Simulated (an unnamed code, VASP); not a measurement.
# NaTb: VASP beside the unnamed code

One calculation is typed for both programs; each brings its own data sets and cutoff. How far apart do they land? The cell is invented: As first built, before any earlier steps moved the atoms (in the runner's words): it takes the TbTl structure with some of its atoms replaced by other elements, volume scaled by an estimate. It may not be a known or stable phase. The cell is taken from a series of runs on this material, whose earlier steps may have relaxed, scaled, displaced or heated it; both programs get it as it stands.

Program: the unnamed code. Level of theory: plane waves, with VASP 6.6.1 beside it; single point at RPBE. Results are calculated unless marked as measured.

In doubt: a part-filled 4f shell, where there is one, can sit in one of many states, so energies may not be the lowest and differences between runs may mislead; derivatives with an open 4f shell can jump between states, which bears on forces and vibrations.

### Step 1. The starting structure

It takes space group Pm-3m (No. 221, cubic). Conventional cell: a = 4.182 Å, b = 4.182 Å, c = 4.182 Å, α = 90.00°, β = 90.00°, γ = 90.00°. Nearest to Tb lie 8 Na at 3.62 Å. Na has 8 Tb at 3.62 Å nearest. As first built, before any earlier steps moved the atoms (in the runner's words): sites of the TbTl structure (space group 221) filled with other elements, volume scaled by an estimate. Farther neighbours are not listed.

### Step 2. The unnamed code: single point, RPBE

The unnamed code runs on its default PAW (the set named soft_2) files.

With cell and atoms fixed, the geometry can't cause a difference; cores, projectors, grids and the points listed under the comparison can.

Contents of input.yaml:

```yaml
crystal:
  lattice:
    - [4.182478, 0.0, 0.0]
    - [0.0, 4.182478, 0.0]
    - [0.0, 0.0, 4.182478]
  atoms:
    - { symbol: Tb, position: [0.0, 0.0, 0.0], spin: 6.0 }
    - { symbol: Na, position: [0.5, 0.5, 0.5] }
hamiltonian:
  xc: rpbe
  pseudopotentials: { kind: paw }
magnetization:
  spin_polarized: true
kpoints:
  mp_grid: { grid: [6, 6, 6] }
scf:
  occupations: { method: fermi_dirac, width: 0.05 }
  n_extra_bands: 4
output:
  forces: true
  stress: true
  eigenvalues: true
```

Run with:

```
> dft run input.yaml --threads 4 --pin off --max-ram 9216MiB --backend cpu --events-out ev --progress --plain --runs-dir out
```

Numbers of over 12 decimals in the logs are rounded to 6 here.

Log:

```text
Warning: the band count 18 (scf.n_extra_bands) hosts the net moment |M| = 6.0000 μB (N_el = 28) but caps the reachable moment at 2·n_bands − N_el = 8.0000 μB, below the 21 bands that the automatic rule leaves for it — a moment growing past the seed, or the majority channel's smearing tail, pins there with fewer empty majority states than that count leaves; raise or omit scf.n_extra_bands unless the cap is intended
Warning: where this run starts from atoms, the 4f shell of Tb (site 0, from 0) starts with a moment of 5.55 μB, by Hund's first rule and in the place of the 6.00 μB that the deck gives it, the electrons of either spin spread evenly over its orbitals. The first iterations hold it so, then one of them chooses the order of the orbitals in the run's own bands; that SCF has its whole band count from the start. To start from spheres of the given moment, with no order chosen, type scf.initial_density.shell_occupations: []
scf.n_extra_bands = 4 over 14 filled bands (N_el = 28.0): the run solves 18 bands
Engine: dft, aarch64-unknown-linux-gnu
Pseudopotentials: kind: paw
Pseudopotential: Tb, paw, valence charge 19, recommended cutoff 420 eV (normal), Tb.paw
Pseudopotential: Na, paw, valence charge 9, recommended cutoff 420 eV (normal), Na.paw
Functional definition: RPBE
  parameter kappa = 0.804
  parameter beta = 0.066725
  exchange = rpbe_x(kappa = kappa, mu = beta*pi^2/3)
  correlation = pbe_c(beta = beta)
Crystal: 2 atoms, lattice volume = 73.165 Å³
Basis set: ecut = 420 eV, 1365 PW (Γ), exchange–correlation on 60×60×60 points (8 copies of the dense FFT grid, shifted against one another)
Bands: 18, of which v1, the nominal top of the filled ones, is band 14 counted from 1 (13 counted from 0)
Symmetry: 48 space group operations
Space group: Pm-3m (ITA 221), of the structure as read, at distance tolerance 4.2e-5 Å
Magnetic group: BNS 221.92 (UNI 1594), of the structure as read, at distance tolerance 4.2e-5 Å
k-points: 20 of 216
Non-local potential: Tb, projectors of the file, l = 0: 3, l = 1: 2, l = 2: 2, l = 3: 3
Non-local potential: Na, projectors of the file, l = 0: 3, l = 1: 2, l = 2: 1
PAW form: soft (Blöchl's): semilocal exchange-correlation on the pseudo side does not see the compensation charge
PAW frozen core: Tb, regenerated for the run's functional, and the local potential with it (the file was generated under x = pbe(κ = 0.804, μ = 0.219515), c = pbe(β = 0.066725))
PAW frozen core: Na, regenerated for the run's functional, and the local potential with it (the file was generated under x = pbe(κ = 0.804, μ = 0.219515), c = pbe(β = 0.066725))
PAW one-centre angular grid: Tb, 590 points (default); XC on 64 Gauss nodes
PAW one-centre angular grid: Na, 110 points (default); XC on 64 Gauss nodes
Initial density: superposition of atomic densities (chi_scale 0.1, normalization cell)
Initial wavefunctions: pseudopotential atomic-orbital guess
Functional: x = rpbe, c = pbe(β = 0.066725)
SCF iter   1: F=—  HF=-11443.300288 eV  |F-HF|=—  |Δ(HF+E_count)|=         —  Δρ=1.30e-2 (↑7.16e-3 ↓1.30e-2)  dr2=1.52e-1  dr2_m=5.70e-2  M=5.786 μB ∫|m|=5.786 μB  β_m=0.30  ethr=3.10e-3  ⟨swp⟩=4.8  Hψ=2913  notcnv=0
preconditioner: auto → Kerker (q_TF=auto, 2.325 Å⁻¹)  [metal: Δε(μ)=0.017 eV  Ē_g=3.069 eV  σ=0.050 eV  W_gap=0.09  n_scr=18 (ndim 8)  ℏωp=15.0 eV  f_vac=0.000  D(μ)=9.67/eV (n_scr^D=146)]
spin=Collinear: Kerker preconditioning applied to the charge; magnetization (m = ρ↑ − ρ↓) channel mixes plain (no charge-response kernel on spin).
SCF iter   2: F=—  HF=-11443.280506 eV  |F-HF|=—  |Δ(HF+E_count)|=   1.98e-2  Δρ=1.07e-2 (↑5.46e-3 ↓1.07e-2)  dr2=1.20e-1  dr2_m=3.50e-2  M=5.820 μB ∫|m|=5.820 μB  β_m=0.61  ethr=5.42e-4  ⟨swp⟩=1.0  Hψ=1040  notcnv=0
SCF iter   3: F=—  HF=-11443.057787 eV  |F-HF|=—  |Δ(HF+E_count)|=   2.23e-1  Δρ=1.85e-3 (↑1.85e-3 ↓1.74e-3)  dr2=8.24e-3  dr2_m=8.16e-4  M=5.999 μB ∫|m|=5.999 μB  β_m=0.61  ethr=4.29e-4  ⟨swp⟩=2.3  Hψ=1293  notcnv=0
SCF iter   4: F=—  HF=-11443.066141 eV  |F-HF|=—  |Δ(HF+E_count)|=         —  Δρ=1.39e-2 (↑1.13e-3 ↓1.39e-2)  dr2=2.12e-2  dr2_m=3.41e-2  M=6.087 μB ∫|m|=6.087 μB  β_m=0.61  ethr=2.94e-5  ⟨swp⟩=2.2  Hψ=1260  notcnv=0
Mixer restart at iter 4: flushing history
SCF iter   5: F=—  HF=-11443.228544 eV  |F-HF|=—  |Δ(HF+E_count)|=         —  Δρ=1.59e-2 (↑5.70e-4 ↓1.59e-2)  dr2=1.40e-1  dr2_m=4.32e-2  M=6.022 μB ∫|m|=6.022 μB  β_m=0.61  ethr=2.94e-5  ⟨swp⟩=2.0  Hψ=1340  notcnv=0
Mixer restart at iter 5: flushing history
SCF iter   6: F=—  HF=-11443.289198 eV  |F-HF|=—  |Δ(HF+E_count)|=         —  Δρ=5.70e-3 (↑4.87e-3 ↓5.70e-3)  dr2=4.41e-2  dr2_m=2.39e-3  M=6.127 μB ∫|m|=6.127 μB  β_m=0.61  ethr=2.94e-5  ⟨swp⟩=4.5  Hψ=2303  notcnv=0  defer=8
Mixer restart at iter 6: flushing history
[...]
SCF iter  13: F=—  HF=-11443.313482 eV  |F-HF|=—  |Δ(HF+E_count)|=   3.25e-5  Δρ=3.23e-5 (↑2.98e-5 ↓3.23e-5)  dr2=1.05e-6  dr2_m=3.56e-7  M=6.300 μB ∫|m|=6.300 μB  β_m=0.99  ethr=2.37e-8  ⟨swp⟩=2.2  Hψ=7550  notcnv=0
[...]
SCF iter  33: F=—  HF=-11443.313560 eV  |F-HF|=—  |Δ(HF+E_count)|=   5.50e-6  Δρ=8.52e-5 (↑1.07e-5 ↓8.52e-5)  dr2=1.15e-6  dr2_m=1.22e-6  M=6.300 μB ∫|m|=6.300 μB  β_m=0.50  ethr=1.69e-10  ⟨swp⟩=4.2  Hψ=12520  notcnv=0  recentre
SCF iter  34: F=—  HF=-11443.313525 eV  |F-HF|=—  |Δ(HF+E_count)|=   3.52e-5  Δρ=1.75e-4 (↑7.65e-6 ↓1.75e-4)  dr2=5.02e-6  dr2_m=5.14e-6  M=6.300 μB ∫|m|=6.300 μB  β_m=0.50  ethr=1.69e-10  ⟨swp⟩=4.2  Hψ=12578  notcnv=0
SCF iter  35: F=—  HF=-11443.313558 eV  |F-HF|=—  |Δ(HF+E_count)|=   3.30e-5  Δρ=7.10e-5 (↑6.60e-6 ↓7.10e-5)  dr2=7.44e-7  dr2_m=8.79e-7  M=6.300 μB ∫|m|=6.300 μB  β_m=0.11  ethr=1.69e-10  ⟨swp⟩=4.7  Hψ=13002  notcnv=0
SCF iter  36: F=—  HF=-11443.313551 eV  |F-HF|=—  |Δ(HF+E_count)|=   6.78e-6  Δρ=1.22e-4 (↑2.18e-5 ↓1.22e-4)  dr2=2.59e-6  dr2_m=2.57e-6  M=6.297 μB ∫|m|=6.297 μB  ethr=1.69e-10  ⟨swp⟩=2.8  Hψ=20956  notcnv=0
Mixer restart at iter 36: flushing history
iteration 36: the SCF's residuals had fallen too slowly under its mixing. It goes on by minimising its free energy, and can end on another state than longer mixing would; under `scf.algorithm: density_mixing` no SCF does so, but by `scf.convergence.dm_fallback`
SCF iter  37: F=—  HF=-11443.313582 eV  |F-HF|=—  |Δ(HF+E_count)|=   3.03e-5  Δρ=3.16e-5 (↑1.79e-5 ↓3.16e-5)  dr2=5.71e-7  dr2_m=1.65e-7  M=6.298 μB ∫|m|=6.298 μB  ethr=1.69e-10  ⟨swp⟩=2.1  Hψ=32654  notcnv=0
SCF iter  38: F=—  HF=-11443.313582 eV  |F-HF|=—  |Δ(HF+E_count)|=   6.82e-7  Δρ=9.87e-6 (↑4.38e-6 ↓9.87e-6)  dr2=2.89e-8  dr2_m=2.21e-8  M=6.300 μB ∫|m|=6.300 μB  ethr=1.69e-10  ⟨swp⟩=3.1  Hψ=18745  notcnv=0
SCF iter  39: F=—  HF=-11443.313583 eV  |F-HF|=—  |Δ(HF+E_count)|=   4.97e-7  Δρ=1.18e-5 (↑3.15e-6 ↓1.18e-5)  dr2=9.31e-8  dr2_m=1.87e-8  M=6.300 μB ∫|m|=6.300 μB  ethr=1.03e-10  ⟨swp⟩=2.8  Hψ=17708  notcnv=0
SCF iter  40: F=-11443.313583 eV  HF=-11443.313583 eV  |F-HF|=2.46e-9  |Δ(HF+E_count)|=   2.22e-8  Δρ=2.23e-6 (↑4.68e-7 ↓2.23e-6)  dr2=2.62e-9  dr2_m=1.04e-9  M=6.300 μB ∫|m|=6.300 μB  ethr=1.03e-10  ⟨swp⟩=2.3  Hψ=13979  notcnv=0
SCF iter  41: F=-11443.313583 eV  HF=-11443.313583 eV  |F-HF|=2.46e-9  |Δ(HF+E_count)|=    0.00e0  Δρ=2.23e-6 (↑4.70e-7 ↓2.23e-6)  dr2=2.62e-9  dr2_m=1.04e-9  M=6.300 μB ∫|m|=6.300 μB  ethr=9.35e-12  ⟨swp⟩=2.1  Hψ=14134  notcnv=0
SCF 2 converged in 41 iterations: F = -11443.313583 eV  dr2 = 2.62e-9
WARN: the highest band holds 9.996e-1 of 1 at k-index 111 (spin ↑), k = (-0.5000, -0.5000, -0.5000), over the threshold 1e-3 (by scf.eigensolver.empty_state_threshold) — raise scf.n_extra_bands (try 22 bands in all)
SCF converged after 41 iterations
Stability not told: the SCF's own minimisation came to no verdict on its close, and a probe of this close did not settle it; the lowest value that the minimisation read is 1.2e-2 (residual 5.6e-3): no lower mode is shown, and none is ruled out
Magnetization: 6.3001 μB (17.1500 up, 10.8500 down)
Absolute magnetization: 6.3002 μB (∫|ρ↑−ρ↓|, with the PAW one-centre terms)
Spin contamination: 0.0194 ħ² per cell (⟨S²⟩ above its minimum at these occupations)
Per-site moments (μB) at R_I (Å): [(5.887797, 1.494130), (0.064518, 1.494130)]
Free energy (F): -11443.313583 eV
Harris-Foulkes:  -11443.313583 eV  (|F-HF|=2.46e-9)
Internal energy: -11443.257325 eV  (E = F + TS)
E sigma→0 (E₀):  -11443.285454 eV
Entropy (-TS):   -0.056258 eV (-28.129 meV/atom)
Fermi energy:    6.385658 eV
--- Per-component energies (eV) ---
  E_band       = -325.637863
  E_kinetic    = 463.652734
  E_local      = -4691.529080  (includes V_loc(G=0)·N_el)
  E_nonlocal   = 796.269643
  E_hartree    = 1844.581990
  E_xc         = -223.606245
  E_vxc        = -248.062586  (∫ρ·V_xc dr)
  E_paw        = -7001.526737  (= ΣΔE_a)
  E_vpaw       = -335.135941  (= ΣTr[D̂ρ^β])
  E_aug_tail   = -0.000038  (compensation charges beyond the density's cutoff)
  E_ewald      = -2630.935946
  E_core_change = -0.163647  (= ΣΔE_core)
  E_smearing   = -0.056258  (= −TS)
  E_closure    = 0.000000  (closes the sum)
  Σ components = -11443.313583   (vs F -11443.313583, Δ=0.00e0)
--- Forces (eV/Å), atoms counted from 1 ---
  atom   1  Tb     0.00000000     0.00000000     0.00000000
  atom   2  Na     0.00000000     0.00000000     0.00000000
  max |Σ_I F_I| component: 0.00e0 eV/Å
--- Stress (GPa, compression-positive) ---
        0.423772      -0.000000      -0.000000
       -0.000000       0.606244       0.054085
        0.000000       0.054066       0.464681
  P = ⅓ Tr σ = 0.4982 GPa (4.982 kbar)
--- Band table (eV; the first three rows and the last of 224) ---
  k-point 0 ↑: bands = [... 10 lower, 2.2663, 2.3519, 2.3863, 2.4496, 2.7694, 3.3310, 6.0681, 6.2025]
  k-point 1 ↑: bands = [... 10 lower, 2.3413, 2.3555, 2.3859, 2.4508, 2.7664, 3.3330, 6.1144, 6.2774]
  k-point 2 ↑: bands = [... 10 lower, 2.3407, 2.3851, 2.4538, 2.7606, 3.1316, 3.3376, 5.7158, 6.4961]
  k-point 111 ↓: bands = [... 10 lower, 6.4594, 6.4858, 6.5167, 6.7176, 6.7439, 7.1310, 7.1449, 7.2821]
```

Wall time 62 s (4 threads of Arm Neoverse V2, shared host); peak memory 0.91 GiB.

The run ends at a pressure of 0.50 GPa.

### A fault in the set-up: LASPH was left off

The input and log of the run discussed here aren't shown above.

The input of VASP's cell relaxation of NaTb at RPBE with 36.33 Å³ of cell an atom doesn't set LASPH, which is off by default. Inside the PAW spheres, exchange and correlation then miss part of what the density's non-spherical shape contributes. That usually matters most for d and f shells, such as those of Tb, and VASP doesn't warn of it.

The rerun turns LASPH on. Its thresholds are tighter too, and the first input is also run with tightened thresholds, to tell their effect from the setting's. Changes to INCAR:

```diff
-EDIFF = 1E-06
+EDIFF = 1E-08
-NELM = 100
+NELM = 300
-NSW = 60
+NSW = 200
-EDIFFG = -0.01
+EDIFFG = -0.0035
+KPAR = 2
+LASPH = .TRUE.
```

KPAR shares the k points among the ranks. The runs side by side:

| run | LASPH | lattice constant a (Å) |
| --- | --- | --- |
| first run | off | 4.182 |
| tighter thresholds | off | 4.181 |
| rerun | on | 4.197 |

The first run was on 1 MPI rank of Intel Xeon 6975P-C (Granite Rapids), shared host. The new runs used another build of VASP 6.6.1, on 2 MPI ranks of AMD EPYC (Zen 3) in a virtual machine, shared host.

The lattice constant a goes from 4.182 to 4.197 Å (+0.3 %). An open f shell has many self-consistent states close together, and a small change of settings can tip a run from one into another. So part of these changes can be a change of state, and no run here is shown to hold the lowest.

[end of part 1 of 2]

[Lines on the potential files, build, host, timing and source positions are cut from VASP's logs without a mark.]

[Logs are printed without paths, hosts, clocks, repeated set-up lines and the standing remarks that a program may print on its own settings, such as how far it seeks lower states.]

[Hosts, paths, dates, database ids (printed as entryN), source tags and the programs' standing remarks are cut or masked in the printed files.]
